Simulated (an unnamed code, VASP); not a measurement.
## Cross-check of CsTi between VASP and the unnamed code

One calculation is typed for both programs; each brings its own data sets. How far apart do they land? The cell is invented: other elements were put on sites of a known structure type. It may not be a known or stable phase. The cell is taken from a series of VASP runs on this material, whose earlier steps may have relaxed, scaled or displaced it; both programs get it as it stands. Valence electrons are named where the data sets of a main pair hold unlike numbers.

Method: plane waves, with VASP 6.6.1 beside it; PBE, in the unnamed code.

### Step 1. The starting structure

Symmetry: Fm-3m, No. 225, cubic system. The conventional cell has a = 7.247 Å, b = 7.247 Å, c = 7.247 Å, α = 90.00°, β = 90.00°, γ = 90.00°. Cs has 6 Ti at 3.62 Å nearest. Ti has 6 Cs at 3.62 Å nearest. Farther neighbours are not listed.

As a file:

```xyz
2
Lattice="0.0000 3.6236 3.6236 3.6236 0.0000 3.6236 3.6236 3.6236 0.0000" Properties=species:S:1:pos:R:3 pbc="T T T"
Cs    0.0000    0.0000    0.0000
Ti    3.6236    3.6236    3.6236
```

### Step 2. VASP: relaxation of cell and atoms, PBE

The relaxed volume is the usual yardstick between codes: in a stiff, nearly cubic crystal its relative difference is about their pressure difference at one cell divided by the bulk modulus.

Lines of VASP's logs that name or quote its potential files are left out.

Contents of INCAR:

```
SYSTEM = CsTi
PREC = Accurate
ENCUT = 400
EDIFF = 1E-06
NELM = 100
ISMEAR = -1
SIGMA = 0.05
LREAL = .FALSE.
ALGO = Normal
GGA = PE
LORBIT = 11
LWAVE = .FALSE.
LCHARG = .FALSE.
IBRION = 2
NSW = 60
ISIF = 3
EDIFFG = -0.01
```

Contents of POSCAR:

```
CsTi
1.0
    0.0000000000      3.6235626864      3.6235626864
    3.6235626864      0.0000000000      3.6235626864
    3.6235626864      3.6235626864      0.0000000000
Cs Ti
1 1
Direct
    0.0000000000      0.0000000000      0.0000000000
    0.5000000000      0.5000000000      0.5000000000
```

Contents of KPOINTS:

```
Automatic mesh
0
Gamma
6 6 6
0 0 0
```

Potentials, in the order of the species: Cs_sv and Ti_sv (PBE family, release 64).

Launch:

```bash
> mpirun -np 1 vasp_std
```

Some long numbers in the logs are rounded to 6 decimals here.

The program printed:

```text
[banner, memory and clock lines left out]
running    1 mpi-ranks, on    1 nodes
 distrk:  each k-point on    1 cores,    1 groups
 distr:  one band on    1 cores,    1 groups

 POSCAR found type information on POSCAR CsTi
 POSCAR found :  2 types and       2 ions
 LDA part: xc-table for (Slater+PW92), standard interpolation
 POSCAR, INCAR and KPOINTS ok, starting setup
 FFT: planning ... GRIDC
 FFT: planning ... GRID_SOFT
 FFT: planning ... GRID
 WAVECAR not read
 entering main loop
       N       E                     dE             d eps       ncg     rms          rms(c)
DAV:   1     0.150806615172E+03    0.15081E+03   -0.90674E+03   464   0.113E+03
DAV:   2     0.169862483636E+02   -0.13382E+03   -0.13239E+03   512   0.306E+02
DAV:   3    -0.365483042023E+01   -0.20641E+02   -0.20544E+02   840   0.995E+01
DAV:   4    -0.538957426631E+01   -0.17347E+01   -0.16612E+01   604   0.218E+01
DAV:   5    -0.547885807680E+01   -0.89284E-01   -0.89214E-01   678   0.458E+00    0.746E+00
DAV:   6    -0.692487087248E+01   -0.14460E+01   -0.67826E+01   586   0.317E+01    0.129E+01
DAV:   7    -0.394201620548E+01    0.29829E+01   -0.28290E+01   562   0.238E+01    0.232E+00
DAV:   8    -0.399520343732E+01   -0.53187E-01   -0.70913E-01   568   0.342E+00    0.191E+00
DAV:   9    -0.401229765642E+01   -0.17094E-01   -0.75263E-01   574   0.421E+00    0.155E+00
DAV:  10    -0.400793872351E+01    0.43589E-02   -0.49266E-02   496   0.150E+00    0.925E-01
DAV:  11    -0.399732158013E+01    0.10617E-01   -0.38031E-02   586   0.825E-01    0.454E-01
DAV:  12    -0.399463458542E+01    0.26870E-02   -0.21400E-02   592   0.583E-01    0.811E-02
DAV:  13    -0.399480847926E+01   -0.17389E-03   -0.36009E-03   666   0.235E-01    0.107E-01
DAV:  14    -0.399470783268E+01    0.10065E-03   -0.38624E-04   532   0.126E-01    0.409E-02
DAV:  15    -0.399468206917E+01    0.25764E-04   -0.23724E-04   612   0.590E-02    0.123E-02
DAV:  16    -0.399468452459E+01   -0.24554E-05   -0.12029E-05   514   0.281E-02    0.143E-02
DAV:  17    -0.399468176130E+01    0.27633E-05   -0.29917E-05   592   0.245E-02    0.189E-03
DAV:  18    -0.399468180400E+01   -0.42704E-07   -0.67334E-07   290   0.515E-03
|                                                                             |
|           W    W    AA    RRRRR   N    N  II  N    N   GGGG   !!!           |
|           W    W   A  A   R    R  NN   N  II  NN   N  G    G  !!!           |
|           W    W  A    A  R    R  N N  N  II  N N  N  G       !!!           |
|           W WW W  AAAAAA  RRRRR   N  N N  II  N  N N  G  GGG   !            |
|           WW  WW  A    A  R   R   N   NN  II  N   NN  G    G                |
|           W    W  A    A  R    R  N    N  II  N    N   GGGG   !!!           |
|                                                                             |
|     Your highest band is occupied at some k-points! Unless you are          |
|     performing a calculation for an insulator or semiconductor, without     |
|     unoccupied bands, you have included TOO FEW BANDS!! Please increase     |
|     the parameter NBANDS in file INCAR to ensure that the highest band      |
|     is unoccupied at all k-points. It is always recommended to include      |
|     a few unoccupied bands to accelerate the convergence of                 |
|     molecular-dynamics runs (even for insulators or semiconductors),        |
|     since the presence of unoccupied bands improves wavefunction            |
|     prediction and helps to suppress 'band-crossings'.                      |
|                                                                             |

   1 F= -.39946818E+01 E0= -.39538462E+01  d E =-.399468E+01
 curvature:   0.00 expect dE= 0.000E+00 dE for cont linesearch  0.000E+00
 trial: gam= 0.00000 g(F)=  0.954E-58 g(S)=  0.145E-03 ort = 0.000E+00 (trialstep = 0.100E+01)
 search vector abs. value=  0.145E-03
 bond charge predicted
       N       E                     dE             d eps       ncg     rms          rms(c)
DAV:   1    -0.399926650581E+01   -0.45847E-02   -0.78793E-02   622   0.270E+00    0.548E-01
DAV:   2    -0.399889746924E+01    0.36904E-03   -0.11334E-01   586   0.183E+00    0.386E-01
DAV:   3    -0.399470809336E+01    0.41894E-02   -0.37323E-02   568   0.966E-01    0.673E-02
DAV:   4    -0.399475122245E+01   -0.43129E-04   -0.20195E-03   712   0.203E-01    0.245E-02
DAV:   5    -0.399479247110E+01   -0.41249E-04   -0.44036E-04   696   0.118E-01    0.369E-02
DAV:   6    -0.399481180744E+01   -0.19336E-04   -0.52035E-05   586   0.305E-02    0.340E-02
DAV:   7    -0.399480233096E+01    0.94765E-05   -0.18910E-04   586   0.703E-02    0.505E-03
DAV:   8    -0.399480281851E+01   -0.48755E-06   -0.71948E-06   416   0.171E-02
|                                                                             |
|           W    W    AA    RRRRR   N    N  II  N    N   GGGG   !!!           |
|           W    W   A  A   R    R  NN   N  II  NN   N  G    G  !!!           |
|           W    W  A    A  R    R  N N  N  II  N N  N  G       !!!           |
|           W WW W  AAAAAA  RRRRR   N  N N  II  N  N N  G  GGG   !            |
|           WW  WW  A    A  R   R   N   NN  II  N   NN  G    G                |
|           W    W  A    A  R    R  N    N  II  N    N   GGGG   !!!           |
|                                                                             |
|     Your highest band is occupied at some k-points! Unless you are          |
|     performing a calculation for an insulator or semiconductor, without     |
|     unoccupied bands, you have included TOO FEW BANDS!! Please increase     |
|     the parameter NBANDS in file INCAR to ensure that the highest band      |
|     is unoccupied at all k-points. It is always recommended to include      |
|     a few unoccupied bands to accelerate the convergence of                 |
|     molecular-dynamics runs (even for insulators or semiconductors),        |
|     since the presence of unoccupied bands improves wavefunction            |
|     prediction and helps to suppress 'band-crossings'.                      |
|                                                                             |

   2 F= -.39948028E+01 E0= -.39536681E+01  d E =-.121015E-03
 ZBRENT: can't locate minimum, use default step
 trial-energy change:   -0.000121  1 .order   -0.000157   -0.000145   -0.000168
 step:   4.0000(harm=  4.0000)  dis= 0.00000  next Energy=    -3.995445 (dE=-0.763E-03)
 bond charge predicted
       N       E                     dE             d eps       ncg     rms          rms(c)
DAV:   1    -0.403546387792E+01   -0.40662E-01   -0.70644E-01   622   0.811E+00    0.167E+00
DAV:   2    -0.403444697224E+01    0.10169E-02   -0.10578E+00   594   0.559E+00    0.120E+00
DAV:   3    -0.399403566233E+01    0.40411E-01   -0.34654E-01   568   0.294E+00    0.193E-01
DAV:   4    -0.399457621108E+01   -0.54055E-03   -0.19806E-02   664   0.572E-01    0.786E-02
DAV:   5    -0.399481895931E+01   -0.24275E-03   -0.45898E-03   696   0.374E-01    0.108E-01
DAV:   6    -0.399492048588E+01   -0.10153E-03   -0.37851E-04   644   0.642E-02    0.117E-01
DAV:   7    -0.399493070643E+01   -0.10221E-04   -0.12693E-04   580   0.622E-02    0.835E-02
DAV:   8    -0.399500320686E+01   -0.72500E-04   -0.88520E-04   598   0.157E-01    0.213E-02
DAV:   9    -0.399499775754E+01    0.54493E-05   -0.50977E-05   688   0.329E-02    0.770E-03
DAV:  10    -0.399499655062E+01    0.12069E-05   -0.12716E-05   592   0.182E-02    0.748E-03
DAV:  11    -0.399499621431E+01    0.33632E-06   -0.41531E-06   458   0.963E-03
|                                                                             |
|           W    W    AA    RRRRR   N    N  II  N    N   GGGG   !!!           |
|           W    W   A  A   R    R  NN   N  II  NN   N  G    G  !!!           |
|           W    W  A    A  R    R  N N  N  II  N N  N  G       !!!           |
|           W WW W  AAAAAA  RRRRR   N  N N  II  N  N N  G  GGG   !            |
|           WW  WW  A    A  R   R   N   NN  II  N   NN  G    G                |
|           W    W  A    A  R    R  N    N  II  N    N   GGGG   !!!           |
|                                                                             |
|     Your highest band is occupied at some k-points! Unless you are          |
|     performing a calculation for an insulator or semiconductor, without     |
|     unoccupied bands, you have included TOO FEW BANDS!! Please increase     |
|     the parameter NBANDS in file INCAR to ensure that the highest band      |
|     is unoccupied at all k-points. It is always recommended to include      |
|     a few unoccupied bands to accelerate the convergence of                 |
|     molecular-dynamics runs (even for insulators or semiconductors),        |
|     since the presence of unoccupied bands improves wavefunction            |
|     prediction and helps to suppress 'band-crossings'.                      |
|                                                                             |

   3 F= -.39949962E+01 E0= -.39529807E+01  d E =-.314410E-03
 curvature:  -3.12 expect dE=-0.119E-04 dE for cont linesearch -0.119E-04
 trial: gam=-0.13563 g(F)=  0.341E-59 g(S)=  0.380E-05 ort = 0.235E-04 (trialstep = 0.160E+01)
 search vector abs. value=  0.997E-07
 reached required accuracy - stopping structural energy minimisation
```

From OUTCAR (step 2):

```text
ion  position               nearest neighbor table
   1  0.000  0.000  0.000-
   2  0.500  0.500  0.500-

  LATTYP: Found a face centered cubic cell.
 ALAT       =     7.2471253728

 Subroutine GETGRP returns: Found 48 space group operations
 (whereof 48 operations were pure point group operations)

The static configuration has the point symmetry O_h .

 Found     16 irreducible k-points:

   k-points           NKPTS =     16   k-points in BZ     NKDIM =     16   number of bands    NBANDS=     14

   dimension x,y,z NGX =    36 NGY =   36 NGZ =   36
   dimension x,y,z NGXF=    72 NGYF=   72 NGZF=   72

   ENCUT  =  400.0 eV  29.40 Ry    5.42 a.u.   8.36  8.36  8.36*2*pi/ulx,y,z

   NELECT =      21.0000    total number of electrons

 k-points in reciprocal lattice and weights: Automatic mesh
   0.00000000  0.00000000  0.00000000       0.005
   0.16666667  0.00000000  0.00000000       0.037
   0.33333333  0.00000000  0.00000000       0.037
   0.50000000  0.00000000  0.00000000       0.019
   0.16666667  0.16666667  0.00000000       0.028
   0.33333333  0.16666667  0.00000000       0.111
   0.50000000  0.16666667  0.00000000       0.111
  -0.33333333  0.16666667  0.00000000       0.111
  -0.16666667  0.16666667  0.00000000       0.056
[...]
-0.33333333  0.33333333  0.16666667       0.111
  -0.33333333  0.50000000  0.16666667       0.056

 average (electrostatic) potential at core
       1 -49.9829       2 -79.8233

 E-fermi :   1.9786

 k-point     1 :       0.0000    0.0000    0.0000
  band No.  band energies     occupation
    ...
     10       1.7873      1.95734
     11       1.7873      1.95734
     12       1.7873      1.95734
     13       1.8352      1.89251
     14       1.8352      1.89251

 k-point     2 :       0.1667    0.0000    0.0000
  band No.  band energies     occupation
    ...
     10       1.7877      1.95700
     11       1.8800      1.75551
     12       1.8800      1.75551
     13       1.9420      1.35018
     14       1.9420      1.35018

 k-point     3 :       0.3333    0.0000    0.0000
  band No.  band energies     occupation
    ...
      6      -7.3577      2.00000
      7      -7.1221      2.00000
      8      -7.1221      2.00000
      9       0.6291      2.00000
     10       1.8224      1.91565
     11       2.0784      0.23924
     12       2.0784      0.23924
     13       2.2105      0.01915
     14       2.2105      0.01915

  Total        0.0072492      0.0072492      0.0072492     -0.0000000      0.0000000     -0.0000000
  in kB        0.1204885      0.1204885      0.1204885     -0.0000000      0.0000000     -0.0000000
  external PRESSURE =       0.1204885 kB  Pullay stress =       0.0000000 kB

  energy-cutoff  :      400.00
  volume of cell :       96.40
      direct lattice vectors                 reciprocal lattice vectors
    -0.000000000  3.639225646  3.639225646    -0.137391865  0.137391865  0.137391865
     3.639225646 -0.000000000  3.639225646     0.137391865 -0.137391865  0.137391865
     3.639225646  3.639225646 -0.000000000     0.137391865  0.137391865 -0.137391865

 POSITION                                       TOTAL-FORCE (eV/Angst)
 -----------------------------------------------------------------------------------
      0.00000      0.00000      0.00000         0.000000     -0.000000      0.000000
      3.63923      3.63923      3.63923        -0.000000      0.000000     -0.000000
 -----------------------------------------------------------------------------------
    total drift:                                0.000000      0.000000      0.000000

  FREE ENERGIE OF THE ION-ELECTRON SYSTEM (eV)
  ---------------------------------------------------
  free  energy   TOTEN  =        -3.9949962143 eV

  energy  without entropy=       -3.9109651054  energy(sigma->0) =       -3.95298066

 reached required accuracy - stopping structural energy minimisation

 total charge
# of ion       s       p       d       tot
------------------------------------------
    1        1.862   4.621   0.096   6.579
    2        2.272   5.939   1.854  10.065
--------------------------------------------------
tot          4.133  10.560   1.951  16.643

[... 3 further parts left out ...]
```

CONTCAR:

```
CsTi
   1.00000000000000
    -0.0000000000000000    3.6392256457700451    3.6392256457700451
     3.6392256457700451   -0.0000000000000000    3.6392256457700451
     3.6392256457700451    3.6392256457700451   -0.0000000000000000
  Cs              Ti
     1     1
Direct
     0.0000000000000000    0.0000000000000000    0.0000000000000000
     0.5000000000000000    0.5000000000000000    0.5000000000000000
```

This run has no spin polarisation. Its electron count is odd, so without a moment it is a metal by construction. The k-mesh is coarse for a metal. The run keeps the 48 symmetry operations of its start, so it cannot find a distortion of lower symmetry.

### A check: too few bands and LASPH was left off

The log of VASP's cell relaxation in step 2 has this warning:

```text
 -----------------------------------------------------------------------------
|                                                                             |
|           W    W    AA    RRRRR   N    N  II  N    N   GGGG   !!!           |
|           W    W   A  A   R    R  NN   N  II  NN   N  G    G  !!!           |
|           W    W  A    A  R    R  N N  N  II  N N  N  G       !!!           |
|           W WW W  AAAAAA  RRRRR   N  N N  II  N  N N  G  GGG   !            |
|           WW  WW  A    A  R   R   N   NN  II  N   NN  G    G                |
|           W    W  A    A  R    R  N    N  II  N    N   GGGG   !!!           |
|                                                                             |
|     Your highest band is occupied at some k-points! Unless you are          |
|     performing a calculation for an insulator or semiconductor, without     |
|     unoccupied bands, you have included TOO FEW BANDS!! Please increase     |
|     the parameter NBANDS in file INCAR to ensure that the highest band      |
|     is unoccupied at all k-points. It is always recommended to include      |
|     a few unoccupied bands to accelerate the convergence of                 |
|     molecular-dynamics runs (even for insulators or semiconductors),        |
|     since the presence of unoccupied bands improves wavefunction            |
|     prediction and helps to suppress 'band-crossings'.                      |
|                                                                             |
 -----------------------------------------------------------------------------
```

With 14 bands, the top one holds electrons at some k points. With no empty band above it, the run can't tell whether further states should hold some too. If they should, the Fermi level and all that follows from it are off.

The input of the same run doesn't set LASPH, which is off by default. Inside the PAW spheres, exchange and correlation then miss part of what the density's non-spherical shape contributes. That usually matters most for d and f shells, such as those of Ti, and VASP doesn't warn of it.

The rerun has more bands and turns LASPH on. Changes to INCAR:

```diff
+KPAR = 2
+NBANDS = 32
+LASPH = .TRUE.
```

KPAR shares the k points among the ranks. Started by `mpirun -np 2 vasp_std`, it ends with:

```text
DAV:   7    -0.399685840885E+01    0.12132E-04   -0.50317E-05  1184   0.205E-02    0.188E-02
DAV:   8    -0.399686766167E+01   -0.92528E-05   -0.18820E-05  1072   0.126E-02    0.125E-03
DAV:   9    -0.399686751068E+01    0.15099E-06   -0.11189E-06  1096   0.280E-03
   3 F= -.39968675E+01 E0= -.39552749E+01  d E =-.337515E-03
 curvature:  -2.08 expect dE=-0.558E-05 dE for cont linesearch -0.558E-05
 trial: gam=-0.11757 g(F)=  0.194E-59 g(S)=  0.269E-05 ort = 0.197E-04 (trialstep = 0.160E+01)
 search vector abs. value=  0.499E-07
 reached required accuracy - stopping structural energy minimisation
```

The runs side by side:

| run | bands | LASPH | volume (Å³/atom) |
| --- | --- | --- | --- |
| first run | 14 | off | 48.198 |
| the same again | 14 | off | 48.198 |
| test | 24 | on | 48.186 |
| rerun | 32 | on | 48.197 |

The last step of the series changes these results by at most 0.012 Å³/atom, which is about how well the rerun is converged in these settings. The warning on the bands is gone from the rerun's log. The first run was on 1 MPI rank of Intel Xeon Platinum 8488C (Sapphire Rapids), shared host. The new runs used another build of VASP 6.6.1, on 2 MPI ranks of AMD EPYC (Zen 4) in a virtual machine, shared host.

The volume goes from 48.198 to 48.197 Å³/atom (0.0 %). The other numbers above are still those of the first settings.

[end of part 1 of 2]

[Lines on the potential files, build, host, timing and source positions are cut from VASP's logs without a mark.]

[Logs are printed without paths, hosts, clocks, repeated set-up lines and the standing remarks that a program may print on its own settings, such as how far it seeks lower states.]

[Hosts, paths, dates, database ids (printed as entryN), source tags and the programs' standing remarks are cut or masked in the printed files.]

[VASP runs that did not converge can be left out without a line of their own.]
